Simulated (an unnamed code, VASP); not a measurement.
## SnTeSe in two plane-wave programs

Aim: how closely do two programs agree when they are given the same cell, functional and k mesh? The cell is taken from a series of runs on this material, whose earlier steps may have relaxed, scaled, displaced or heated it; both programs get it as it stands.

Program: the unnamed code. Level of theory: plane waves, with VASP 6.6.1 beside it; PBE. Results are calculated unless marked as measured.

### 1. The structure

The cell holds 3 atoms: 1 Sn, 1 Se and 1 Te. Cell: a = 4.192 Å, b = 4.043 Å, c = 30.000 Å, α = 90.0°, β = 90.0°, γ = 121.2°. Vacuum lies along c.

### 2. The unnamed code: zone-centre phonons, PBE

The unnamed code runs on its PAW soft_1 files.

Second derivatives magnify differences that forces hide, and they need a tight electronic threshold.

Input file input.yaml:

```yaml
crystal:
  lattice:
    - [4.1922428927, 0.0, 0.0]
    - [-2.0961214463, 3.4577036608, 0.0]
    - [0.0, 0.0, 30.0]
  atoms:
    - { symbol: Sn, position: [0.0020708196, 0.0041416392, 0.3350707584] }
    - { symbol: Se, position: [0.3349971361, 0.6699942723, 0.3862553921] }
    - { symbol: Te, position: [0.6629320443, 0.3258640887, 0.275340516] }
  periodic: [true, true, false]
kpoints:
  mp_grid: { grid: [12, 12, 1] }
hamiltonian:
  xc: pbe
  pseudopotentials: { kind: paw, paw: { folder: soft_1 } }
scf:
  occupations: { method: methfessel_paxton, width: 0.2 }
output:
  eigenvalues: true
phonons:
  method: dfpt
```

Command:

```sh
$ dft run input.yaml --threads 8 --pin off --max-ram 16384MiB --backend cpu --events-out ev --progress --plain --runs-dir out
```

Numbers of over 12 decimals in the logs are rounded to 6 here.

Log:

```text
zone centre: on kpoints.mp_grid the ground state, and the responses unless they are solved on pairs of k-points, stand on 43 of the mesh's 144 k-points, reduced under 2 symmetry operations, with k and −k counted as one. Each operation leaves every solved displacement unchanged or reverses it
Engine: dft, x86_64-unknown-linux-gnu
Pseudopotentials: kind: paw
Pseudopotential: Sn, paw, valence charge 14, recommended cutoff 420 eV (normal), soft_1/Sn.paw
Pseudopotential: Se, paw, valence charge 16, recommended cutoff 420 eV (normal), soft_1/Se.paw
Pseudopotential: Te, paw, valence charge 16, recommended cutoff 420 eV (normal), soft_1/Te.paw
Functional definition: PBE
  parameter kappa = 0.804
  parameter beta = 0.066725
  exchange = pbe_x(kappa = kappa, mu = beta*pi^2/3)
  correlation = pbe_c(beta = beta)
Crystal: 3 atoms, lattice volume = 434.866 Å³
Basis set: ecut = 420 eV, 8441 PW (Γ), exchange–correlation on 60×60×432 points (8 copies of the dense FFT grid, shifted against one another)
Bands: 28, of which v1, the nominal top of the filled ones, is band 23 counted from 1 (22 counted from 0)
Symmetry: 2 space group operations
k-points: 43 of 144 (time reversal used)
Non-local potential: Sn, projectors of the file, l = 0: 2, l = 1: 2, l = 2: 2, l = 3: 1
Non-local potential: Se, projectors of the file, l = 0: 2, l = 1: 2, l = 2: 3, l = 3: 1
Non-local potential: Te, projectors of the file, l = 0: 2, l = 1: 2, l = 2: 2, l = 3: 1
PAW form: soft (Blöchl's): semilocal exchange-correlation on the pseudo side does not see the compensation charge
PAW one-centre angular grid: Sn, 590 points (default); XC on 64 Gauss nodes
PAW one-centre angular grid: Se, 590 points (default); XC on 64 Gauss nodes
PAW one-centre angular grid: Te, 590 points (default); XC on 64 Gauss nodes
Initial density: superposition of atomic densities (neutral atoms: chi_scale 0, normalization atom)
Initial wavefunctions: pseudopotential atomic-orbital guess
Functional: x = pbe(κ = 0.804, μ = 0.219515), c = pbe(β = 0.066725)
iter 1 solved again at ethr=2.11e-3 eV; its pass at ethr=3.10e-3 eV (dr2=9.69e-1 eV) is discarded
SCF iter   1: F=—  HF=-18474.126549 eV  |F-HF|=—  |Δ(HF+E_count)|=         —  Δρ=1.10e-2  dr2=9.79e-1  ethr=2.11e-3  ⟨swp⟩=1.2  Hψ=9443  notcnv=0
preconditioner: auto → LDOS  [metal: Δε(μ)=0.081 eV  Ē_g=8.868 eV  σ=0.200 eV  W_gap=0.32  n_scr=54 (ndim 8)  ℏωp=7.1 eV  f_vac=0.756  D(μ)=0.72/eV (n_scr^D=4)  β→1.0]
SCF iter   2: F=—  HF=-18474.165590 eV  |F-HF|=—  |Δ(HF+E_count)|=   3.90e-2  S|Δr|=    0.00e0  Δρ=8.92e-3  dr2=1.84e0  ethr=2.11e-3  ⟨swp⟩=4.2  Hψ=3055  notcnv=0  defer=10
SCF iter   3: F=—  HF=-18473.926118 eV  |F-HF|=—  |Δ(HF+E_count)|=   2.39e-1  S|Δr|=    0.00e0  Δρ=1.85e-3  dr2=1.04e-1  ethr=2.11e-3  ⟨swp⟩=3.4  Hψ=2157  notcnv=0  defer=15
SCF iter   4: F=—  HF=-18473.918542 eV  |F-HF|=—  |Δ(HF+E_count)|=   7.58e-3  S|Δr|=    0.00e0  Δρ=6.43e-4  dr2=3.02e-3  ethr=2.26e-4  ⟨swp⟩=2.3  Hψ=1817  notcnv=0  defer=15
SCF iter   5: F=—  HF=-18473.917826 eV  |F-HF|=—  |Δ(HF+E_count)|=   7.16e-4  S|Δr|=    0.00e0  Δρ=1.54e-4  dr2=1.57e-4  ethr=6.57e-6  ⟨swp⟩=3.0  Hψ=2336  notcnv=0  defer=15
SCF iter   6: F=—  HF=-18473.917891 eV  |F-HF|=—  |Δ(HF+E_count)|=   6.50e-5  S|Δr|=    0.00e0  Δρ=4.83e-5  dr2=2.01e-5  ethr=3.41e-7  ⟨swp⟩=3.7  Hψ=2731  notcnv=0  defer=15
SCF iter   7: F=—  HF=-18473.917896 eV  |F-HF|=—  |Δ(HF+E_count)|=   5.16e-6  S|Δr|=    0.00e0  Δρ=1.44e-5  dr2=8.81e-7  ethr=4.37e-8  ⟨swp⟩=2.7  Hψ=2244  notcnv=0  defer=15
SCF iter   8: F=—  HF=-18473.917946 eV  |F-HF|=—  |Δ(HF+E_count)|=   5.03e-5  S|Δr|=    0.00e0  Δρ=5.08e-6  dr2=2.71e-7  ethr=1.92e-9  ⟨swp⟩=3.8  Hψ=2726  notcnv=0  defer=15
SCF iter   9: F=—  HF=-18473.917946 eV  |F-HF|=—  |Δ(HF+E_count)|=   1.92e-8  S|Δr|=    0.00e0  Δρ=1.49e-6  dr2=7.64e-9  ethr=5.89e-10  ⟨swp⟩=2.5  Hψ=1991  notcnv=0  defer=15
SCF iter  10: F=—  HF=-18473.917947 eV  |F-HF|=—  |Δ(HF+E_count)|=   5.60e-8  S|Δr|=    0.00e0  Δρ=3.48e-7  dr2=3.28e-10  ethr=1.66e-11  ⟨swp⟩=3.5  Hψ=2453  notcnv=0  defer=15
SCF iter  11: F=—  HF=-18473.917947 eV  |F-HF|=—  |Δ(HF+E_count)|=   9.13e-9  S|Δr|=    0.00e0  Δρ=7.29e-8  dr2=2.28e-11  ethr=1.00e-12  ⟨swp⟩=2.8  Hψ=2151  notcnv=0  defer=15
SCF iter  12: F=-18473.917947 eV  HF=-18473.917947 eV  |F-HF|=1.24e-10  |Δ(HF+E_count)|=  4.29e-10  S|Δr|=    0.00e0  Δρ=1.93e-8  dr2=1.10e-12  ethr=1.00e-12  ⟨swp⟩=17.2  Hψ=8503  notcnv=0
SCF 1 converged in 12 iterations: F = -18473.917947 eV  dr2 = 1.10e-12
  greatest PAW one-centre occupation: 1.000 electrons in one spin orbital (limit 2), on the Se atom at site 1 (counted from 0), in its partial waves of l = 2
DFPT response loops at Γ: preconditioner auto → none (partly filled bands, converged f_vac=0.761); β = 0.50; Broyden in place of MSR1
SCF converged after 12 iterations
Stability not checked: this state was not tested for a lower state beside it, because cold or Methfessel-Paxton smearing, or corrected tetrahedra, fill the levels in a way that the test cannot read (fill_not_monotonic; see scf.lower_state_search)
Free energy (F): -18473.917947 eV
Harris-Foulkes:  -18473.917947 eV  (|F-HF|=1.24e-10)
Internal energy: -18473.918686 eV  (E = F + TS)
E sigma→0 (E₀):  -18473.918131 eV
Entropy (-TS):   0.000740 eV (0.247 meV/atom)
Fermi energy:    -5.435703 eV
--- Per-component energies (eV) ---
  E_band       = -1376.700177
  E_kinetic    = 448.151396
  E_local      = -82198.359530  (includes V_loc(G=0)·N_el)
  E_nonlocal   = -143.473897
  E_hartree    = 40848.434789
  E_xc         = -331.079772
  E_vxc        = -269.455364  (∫ρ·V_xc dr)
  E_paw        = -11172.481740  (= ΣΔE_a)
  E_vpaw       = -910.432400  (= ΣTr[D̂ρ^β])
  E_aug_tail   = 0.000023  (compensation charges beyond the density's cutoff)
  E_ewald      = 34074.890044
  E_smearing   = 0.000740  (= −TS)
  E_closure    = 0.000000  (closes the sum)
  Σ components = -18473.917947   (vs F -18473.917947, Δ=0.00e0)
--- Band table (eV; the first three rows and the last of 43) ---
  k-point 0: bands = [... 19 lower, -6.6517, -6.4582, -5.6241, -5.3673, -4.8625, -2.9758, -2.0719 (-2.0719°), -1.7260, ... 1 higher]
  k-point 1: bands = [... 19 lower, -6.8105, -6.6453, -5.8830, -5.6405, -4.4858, -2.7205, -1.9175 (-1.9175°), -1.7071, ... 1 higher]
  k-point 2: bands = [... 19 lower, -7.1667, -6.7212, -6.5783, -5.7267, -4.2393, -2.6310, -1.5551 (-1.5551°), -1.1455, ... 1 higher]
  k-point 42: bands = [... 19 lower, -8.7160, -8.0759, -6.8270, -6.1125, -4.2823, -1.5349, -0.6869, -0.2688, ... 1 higher]
  ° read free of the cell's end (the report's vacuum.weakly_bound_levels)
--- Phonons (Γ-DFPT): 9 representative perturbations + reference, on 43 of 144 k-points (Σ response iterations 33) ---
  k mesh reduced under 2 symmetry operations, with k and −k counted as one. Each operation leaves every solved displacement unchanged or reverses it
  ASR residual: 1.526e-4 → 0.000e0 eV/Å²; symmetrization residual: 2.329e-5 eV/Å²
  ASR residual per site (eV/Å²): 1.53e-4 8.80e-5 5.52e-5
  Γ frequencies (cm⁻¹): 0.00 0.00 0.00 73.57 80.21 97.42 118.47 131.47 201.66
  non-analytic LO–TO correction: not included (Born effective charges unavailable; polar crystals: no LO–TO splitting at Γ)
```

Run time: 57 s. Hardware: 8 threads of AMD EPYC 7B13 (Zen 3), shared host; peak memory 2.4 GiB.

In the SCF lines HF is the Harris–Foulkes energy and dr2 the Hartree energy of the density residual, in eV; the loop may stop once dr2 is under the threshold and the program's other checks hold. Hψ counts applications of the Hamiltonian.

(Part 1 of 2 ends here.)

[Lines on the potential files, build, host, timing and source positions are cut from VASP's logs without a mark.]

[Logs are printed without paths, hosts, clocks, repeated set-up lines and the standing remarks that a program may print on its own settings, such as how far it seeks lower states.]

[Hosts, paths, dates, database ids (printed as entryN), source tags and the programs' standing remarks are cut or masked in the printed files.]

[VASP runs that did not converge can be left out without a line of their own.]
